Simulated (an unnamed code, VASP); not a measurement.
## BN: VASP beside the unnamed code

Wanted: the spread between two codes on one cell, functional and k mesh. The cell is taken from a series of runs on this material, whose earlier steps may have relaxed, scaled, displaced or heated it; both programs get it as it stands.

Calculated with the unnamed code; plane waves, with VASP 6.6.1 beside it; G0W0 gap at PBE0 form with 50 % exact exchange.

**1. The structure**

The structure is hexagonal, space group P6_3/mmc (No. 194). The conventional cell has a = 2.504 Å, b = 2.504 Å, c = 6.661 Å, α = 90.00°, β = 90.00°, γ = 120.00°. Nearest to B lie 3 N at 1.45 Å. Nearest to N lie 3 B at 1.45 Å. Farther neighbours and most contacts between anions are not listed.

**2. The unnamed code: G0W0 gap, PBE0 form with 50 % exact exchange**

The unnamed code runs on its PAW soft_1 files.

Quasiparticle shifts depend on high empty states and on the cores, so they are the hardest test of two PAW sets.

File input.yaml:

```yaml
crystal:
  lattice:
    - [2.50399, 0.0, 0.0]
    - [-1.251995, 2.1685189508, 0.0]
    - [0.0, 0.0, 6.6612]
  atoms:
    - { symbol: B, position: [0.3333333333, 0.6666666667, 0.25] }
    - { symbol: B, position: [0.6666666667, 0.3333333333, 0.75] }
    - { symbol: "N", position: [0.3333333333, 0.6666666667, 0.75] }
    - { symbol: "N", position: [0.6666666667, 0.3333333333, 0.25] }
kpoints:
  mp_grid: { grid: [9, 9, 4] }
hamiltonian:
  xc: { exchange: pbe, correlation: pbe, exx: { coeff: 0.5 } }
  pseudopotentials: { kind: paw, paw: { folder: soft_1 } }
scf:
  occupations: { method: fixed }
gw:
  n_empty_bands: 150
  ecut_chi: 150.0
  qp_bands: [v2, c2]
  qp_kpoints: band_edges
  screening: { model: contour_deformation }
```

Started as:

```sh
$ dft run input.yaml --threads 4 --pin off --max-ram 138240MiB --backend cuda --events-out ev --progress --plain --runs-dir out --devices 1 --max-vram 26GiB
```

Numbers of over 12 decimals in the logs are rounded to 6 here.

Output:

```text
GPUs: using 1 of 1 available (devices: 1).
Engine: dft, x86_64-unknown-linux-gnu
Pseudopotentials: kind: paw
Pseudopotential: B, paw, valence charge 3, recommended cutoff 420 eV (normal), soft_1/B.paw
Pseudopotential: N, paw, valence charge 5, recommended cutoff 420 eV (normal), soft_1/N.paw
Functional definition: unnamed
  parameter a_1 = 0.5
  exchange = (1 - a_1)*pbe_x + a_1*exact_x
  correlation = pbe_c
davidson cushion auto → on  (no smearing: the cushion is to keep the highest requested band from converging to the state above it; pin scf.eigensolver.cushion to override)
device memory: the entry about to start is reckoned to put 0.7 GiB on a device that reports 68.5 GiB free (of which the cap on the GPU budget leaves the run 26.0 GiB)
GPU FFT provider: cuFFT
GPU libraries: cuBLAS 13.8.2, cuFFT 12.4.0, cuSOLVER 12.3.4
Crystal: 4 atoms, lattice volume = 36.170 Å³
Basis set: ecut = 420 eV, 713 PW (Γ)
Bands: 12, of which v1, the nominal top of the filled ones, is band 8 counted from 1 (7 counted from 0)
Symmetry: 24 space group operations
Space group: P63/mmc (ITA 194), of the structure as read, at distance tolerance 3.3e-5 Å
k-points: 36 of 324
Non-local potential: B, projectors of the file, l = 0: 2, l = 1: 2, l = 2: 1
Non-local potential: N, projectors of the file, l = 0: 2, l = 1: 2, l = 2: 1
PAW form: soft (Blöchl's): semilocal exchange-correlation on the pseudo side does not see the compensation charge
PAW frozen core: B, regenerated for the run's functional, and the local potential with it (the file was generated under x = pbe(κ = 0.804, μ = 0.219515), c = pbe(β = 0.066725))
PAW frozen core: N, regenerated for the run's functional, and the local potential with it (the file was generated under x = pbe(κ = 0.804, μ = 0.219515), c = pbe(β = 0.066725))
PAW one-centre angular grid: B, 110 points (default); XC on 64 Gauss nodes
PAW one-centre angular grid: N, 110 points (default); XC on 64 Gauss nodes
Initial density: superposition of atomic densities (chi_scale 0.1, normalization cell, long waves kept (reshape's long-wave potential 0.01 eV rms))
Initial wavefunctions: pseudopotential atomic-orbital guess
GPU buffer pool allocated for 14580 grid points (all kernels)
GPU transforms: local potential and band sums: pruned to the plane-wave sphere, on 18×18×45
Functional: x = pbe(κ = 0.804, μ = 0.219515), c = pbe(β = 0.066725), warm-up for x = 0.5 pbe(κ = 0.804, μ = 0.219515) + 0.5 exact, c = pbe(β = 0.066725)
SCF iter   1: F=—  HF=-1087.471742 eV  |F-HF|=—  |Δ(HF+E_count)|=         —  Δρ=1.45e-1  dr2=7.57e0  ethr=1.00e-1  ⟨swp⟩=4.1  Hψ=1659  notcnv=0
preconditioner: auto → none  [insulator: Δε(μ)=5.896 eV  Ē_g=17.043 eV  n_scr=4 (ndim 8)  ℏωp=24.7 eV  f_vac=0.000]
SCF iter   2: F=—  HF=-1085.050534 eV  |F-HF|=—  |Δ(HF+E_count)|=    2.42e0  Δρ=6.80e-2  dr2=8.96e-1  ethr=4.73e-2  ⟨swp⟩=3.2  Hψ=1193  notcnv=0  defer=4
SCF iter   3: F=—  HF=-1084.822288 eV  |F-HF|=—  |Δ(HF+E_count)|=   2.28e-1  Δρ=2.33e-2  dr2=1.08e-1  ethr=5.60e-3  ⟨swp⟩=3.1  Hψ=1063  notcnv=0  defer=5
SCF iter   4: F=—  HF=-1084.813688 eV  |F-HF|=—  |Δ(HF+E_count)|=   8.60e-3  Δρ=7.94e-3  dr2=1.21e-2  ethr=6.73e-4  ⟨swp⟩=2.7  Hψ=1047  notcnv=0  defer=3
iter 5 solved again at ethr=2.14e-6 eV; its pass at ethr=7.58e-5 eV (dr2=3.42e-4 eV) is discarded
SCF iter   5: F=-1084.813507 eV  HF=-1084.813613 eV  |F-HF|=1.06e-4  |Δ(HF+E_count)|=   7.45e-5  Δρ=1.14e-3  dr2=3.32e-4  ethr=2.14e-6  ⟨swp⟩=3.5  Hψ=2249  notcnv=0  defer=3
SCF 1 stopped early in 5 iterations: F = -1084.813507 eV  dr2 = 3.32e-4
  greatest PAW one-centre occupation: 0.800 electrons in one spin orbital (limit 2), on the N atom at site 3 (counted from 0), in its partial waves of l = 0
device memory: the entry about to start is reckoned to put 1.4 GiB on a device that reports 68.4 GiB free (of which the cap on the GPU budget leaves the run 26.0 GiB)
GPU FFT provider: cuFFT
GPU libraries: cuBLAS 13.8.2, cuFFT 12.4.0, cuSOLVER 12.3.4
Initial density: handed on by an earlier stage of this run
Initial wavefunctions: those handed on with the density
GPU buffer pool allocated for 14580 grid points (all kernels)
GPU transforms: local potential and band sums: pruned to the plane-wave sphere, on 18×18×45
Functional: x = 0.5 pbe(κ = 0.804, μ = 0.219515) + 0.5 exact, c = pbe(β = 0.066725)
Exchange kernel: α = 0.5000, full range, Wigner–Seitz truncation, v(0) = 17658.6478 eV·Å³, q-mesh 9×9×4, nearest image of the exchange supercell L = 22.54 Å, pair-density grid 15×15×36, without the augmentation charges, whose exchange is taken in its separable form by FFT convolution over the k-point mesh (sized by the pseudopotential files, 15×15×45 at the most), smooth part of the exact exchange by density-matrix convolution in up to 2.43 GiB of GPU memory as planned if the GPU has room (build and FFT work areas not counted)
Frozen-core exchange: fock
[...]
Exchange-term sweep: 18 of 36 (spin, k) points
Exchange-term sweep: 20 of 36 (spin, k) points
Exchange-term sweep: 22 of 36 (spin, k) points
Exchange-term sweep: 24 of 36 (spin, k) points
Exchange-term sweep: 26 of 36 (spin, k) points
Exchange-term sweep: 27 of 36 (spin, k) points
Exchange-term sweep: 29 of 36 (spin, k) points
Exchange-term sweep: 31 of 36 (spin, k) points
Exchange-term sweep: 33 of 36 (spin, k) points
[...]
NSCF: frozen V_eff on 1 k-points
hybrid SCF converged: 2 outer / 10 inner (+5 warm-up), last move |dexx| = 7.97e-6 eV, tail = 3.66e-7 eV
Stability not checked: this state was not tested for a lower state beside it, because the functional holds exact exchange (a hybrid, or Hartree-Fock), whose exchange loop this test does not read (fock_operator; see scf.lower_state_search)
Free energy (F): -1085.851877 eV
Frozen-core exchange: fock
Harris-Foulkes:  -1085.851877 eV  (|F-HF|=2.42e-8)
Internal energy: -1085.851877 eV  (E = F + TS)
E sigma→0 (E₀):  -1085.851877 eV
Fermi energy:    2.224532 eV
--- Per-component energies (eV) ---
  E_band       = -102.015305
  E_kinetic    = 363.088749
  E_local      = -660.124752  (includes V_loc(G=0)·N_el)
  E_nonlocal   = 83.205443
  E_hartree    = 225.143116
  E_xc         = -101.005497
  E_vxc        = -124.402758  (∫ρ·V_xc dr)
  E_exx        = -91.103635  (= α·E_x^exact, valence–valence)
  E_paw        = -407.044983  (= ΣΔE_a)
  E_vpaw       = -31.859062  (= ΣTr[D̂ρ^β])
  E_aug_tail   = 0.001821  (compensation charges beyond the density's cutoff)
  E_ewald      = -497.875223
  E_core_change = -0.136916  (= ΣΔE_core)
  E_smearing   = -0.000000  (= −TS)
  E_closure    = -0.000000  (closes the sum)
  Σ components = -1085.851877   (vs F -1085.851877, Δ=0.00e0)
--- Band table (eV; the first three rows and the last of 36) ---
  k-point 0: bands = ["-19.1604", "-18.8396", "-5.1264", "-2.6581", "0.4240", "0.4240", "0.4682", "0.4682", "11.3310", "17.4544"]
  k-point 1: bands = ["-19.1157", "-18.8891", "-4.8214", "-3.0958", "0.4305", "0.4305", "0.4618", "0.4618", "12.1291", "16.2645"]
  k-point 2: bands = ["-19.0048", "-19.0048", "-4.0218", "-4.0218", "0.4460", "0.4460", "0.4460", "0.4460", "14.0711", "14.0711"]
  k-point 35: bands = ["-14.7543", "-14.7543", "-7.1495", "-7.1495", "-6.5185", "-6.5185", "2.2245", "2.2245", "11.3222", "11.3222"]
  guard bands above this table: 2 of the run's 12 bands. The solve was not asked for them (output.publish_guard_bands: true or output.eigenvalues: true publishes all)
--- G₀W₀: contour deformation, 5 samples at zero and on the imaginary axis and 2 off it, 324 q-points, 150 empty bands' worth ---
  eigenvalues of the whole cell's RPA ε∞ on this k-mesh (on a slab, of 1 + 4πα/V) = 2.0542, 2.9679, 2.9679; static W/v taken at q = 0 is 0.363221
  bands read: the sum over 158 bands ends inside a degenerate multiplet in 1 slot, whose members it reads at an even weight; the widest, k=0: bands 158 to 159 (counted from 1) at 1/2 each
  gw.qp_kpoints: band_edges: 15 of 36 stored k-points solved, in 1 pass; an edge of the gap read off the rows below is read off those points alone
    valence top: of the k-points left out ik 21 came nearest to being solved in a further pass, in band 8 (counted from 1, as in the quasiparticle table): it holds the edge there only if its correction is more favourable than any solved in that band by at least 0.914 eV; those differ by 0.119 eV
    conduction bottom: of the k-points left out ik 14 came nearest to being solved in a further pass, in band 9 (counted from 1, as in the quasiparticle table): it holds the edge there only if its correction is more favourable than any solved in that band by at least 0.609 eV; those differ by 0.151 eV
    ik  band        ε_KS         Σx   Σc(E_QP)       V_xc       Z   E_QP_lin       E_QP  E_QP is
     0     7      0.4682   -23.6865     2.4635   -22.0461  0.8566     1.2885     1.2912  root
     0     8      0.4682   -23.6865     2.4635   -22.0461  0.8566     1.2885     1.2912  root
     0     9     11.3310    -4.5023    -3.3574    -7.3158  0.8910    10.7881    10.7871  root
     0    10     17.4544    -6.9360    -4.2289   -10.6742  0.8498    16.9651    16.9637  root
     2     7      0.4460   -23.6709     2.4664   -22.0265  0.8565     1.2653     1.2680  root
     2     8      0.4460   -23.6709     2.4664   -22.0265  0.8565     1.2653     1.2680  root
     2     9     14.0711    -5.6553    -3.6759    -8.8211  0.8768    13.5621    13.5610  root
     2    10     14.0711    -5.6553    -3.6759    -8.8211  0.8768    13.5621    13.5610  root
     3     7     -0.0847   -23.5509     2.5272   -21.8530  0.8550     0.7417     0.7445  root
     3     8     -0.0330   -23.5893     2.5212   -21.8997  0.8551     0.7958     0.7986  root
     3     9     11.7796    -4.4525    -3.3784    -7.2849  0.8904    11.2346    11.2336  root
     3    10     17.3255    -7.2442    -4.2482   -11.0218  0.8482    16.8563    16.8549  root
     5     7     -0.0590   -23.5701     2.5242   -21.8764  0.8550     0.7686     0.7714  root
     5     8     -0.0590   -23.5701     2.5242   -21.8764  0.8550     0.7686     0.7714  root
     5     9     14.3970    -5.6980    -3.6900    -8.8834  0.8756    13.8934    13.8923  root
     5    10     14.3970    -5.6980    -3.6900    -8.8834  0.8756    13.8934    13.8923  root
    12     7      0.1947   -19.3114     2.1184   -17.8773  0.8488     0.8767     0.8790  root
    12     8      1.5310   -20.6687     2.0529   -19.3627  0.8497     2.2754     2.2779  root
    12     9     11.1457    -5.4186    -3.7052    -8.7132  0.8789    10.7358    10.7350  root
    12    10     12.7416    -7.0487    -3.9207   -10.6172  0.8663    12.3900    12.3894  root
    13     7      0.3896   -19.4909     2.1053   -18.0773  0.8491     1.0790     1.0813  root
    13     8      1.3375   -20.4587     2.0597   -19.1352  0.8497     2.0713     2.0737  root
    13     9     11.2304    -5.5347    -3.6895    -8.8193  0.8786    10.8261    10.8254  root
    13    10     12.3384    -6.6448    -3.8239   -10.1042  0.8703    11.9744    11.9738  root
[...]
34     7      2.1886   -20.6688     1.9508   -19.4389  0.8525     2.9073     2.9095  root
    34     8      2.1886   -20.6688     1.9508   -19.4389  0.8525     2.9073     2.9095  root
    34     9     11.4522    -5.8019    -3.9268    -9.3183  0.8722    11.0426    11.0419  root
    34    10     11.4522    -5.8019    -3.9268    -9.3183  0.8722    11.0426    11.0419  root
    35     7      2.2245   -20.7577     1.9562   -19.5258  0.8524     2.9466     2.9488  root
    35     8      2.2245   -20.7577     1.9562   -19.5258  0.8524     2.9466     2.9488  root
    35     9     11.3222    -5.6375    -3.9019    -9.1236  0.8735    10.9071    10.9064  root
    35    10     11.3222    -5.6375    -3.9019    -9.1236  0.8735    10.9071    10.9064  root
```

Wall time 34 s (1 × NVIDIA H100 80GB HBM3 (shared by up to 3 runs) with 4 threads of AMD EPYC 7R13 (Zen 3), shared host); peak memory 1.6 GiB.

**Correction: the share of exact exchange, and the frequency grid**

Step 3, named below, is in a later part.

The two programs did not start from the same functional. The comparison was meant to have 50 % exact exchange, as the headings say and as the unnamed code was given, but the INCAR of VASP's run of step 3 has AEXX = 0.25. That is a valid input, so VASP had no reason to object, and the first comparison says nothing about the programs. The ground state, the empty bands and the GW step all have to be run again with the right share.

The frequency grid is coarse too. With NOMEGA = 64 and the range left to VASP, the grid reaches 304 eV, and near 10 eV its points lie 0.69 eV apart. A coarse grid also brings a wide broadening, because the default CSHIFT goes as OMEGAMAX/NOMEGA, and that shifts the quasiparticle levels.

The rerun takes more frequencies, sets the end of the grid's dense part (OMEGAMAX), and fixes CSHIFT so that grid and broadening can be tested one at a time. After a fresh ground state and empty bands, the GW step runs with these changes:

```diff
-AEXX = 0.25
+AEXX = 0.5
-NOMEGA = 64
+NOMEGA = 384
+MAXMEM = 1400
+OMEGAMAX = 30
+CSHIFT = 0.2
```

MAXMEM only caps each rank's memory. The series that tests it:

| run | NOMEGA | OMEGAMAX (eV) | CSHIFT (eV) | spacing near 10 eV (eV) | gap (eV) |
| --- | --- | --- | --- | --- | --- |
| first run | 64 | default | default | 0.69 | 6.821 |
| with AEXX mended | 64 | default | default | 0.80 | 7.556 |
| test | 192 | 30 | 0.4 | 0.31 | 7.553 |
| test | 192 | 30 | 0.2 | 0.31 | 7.545 |
| rerun | 384 | 30 | 0.2 | 0.15 | 7.545 |

Doubling the grid from 192 to 384 points moves the gap by under 1 meV. Halving the broadening from 0.4 to 0.2 eV moves it by 8 meV. So the frequency integration is now good to about 0.02 eV. The first run was on 8 MPI ranks of Intel Xeon 6975P-C (Granite Rapids), shared host. The new runs used another build of VASP 6.6.1, on 16 MPI ranks of AMD EPYC (Zen 5) in a virtual machine, shared host.

The quasiparticle gap on this mesh is 7.54 eV, not 6.82 eV: the first set-up put it 0.72 eV (10 %) too low. The smallest direct gap goes from 7.17 to 7.90 eV. The reruns keep the bands, response cutoff and k mesh of the first, so they say nothing about convergence in those.

(Part 1 of 2 ends here.)

[Lines on the potential files, build, host, timing and source positions are cut from VASP's logs without a mark.]

[Logs are printed without paths, hosts, clocks, repeated set-up lines and the standing remarks that a program may print on its own settings, such as how far it seeks lower states.]

[Hosts, paths, dates, database ids (printed as entryN), source tags and the programs' standing remarks are cut or masked in the printed files.]
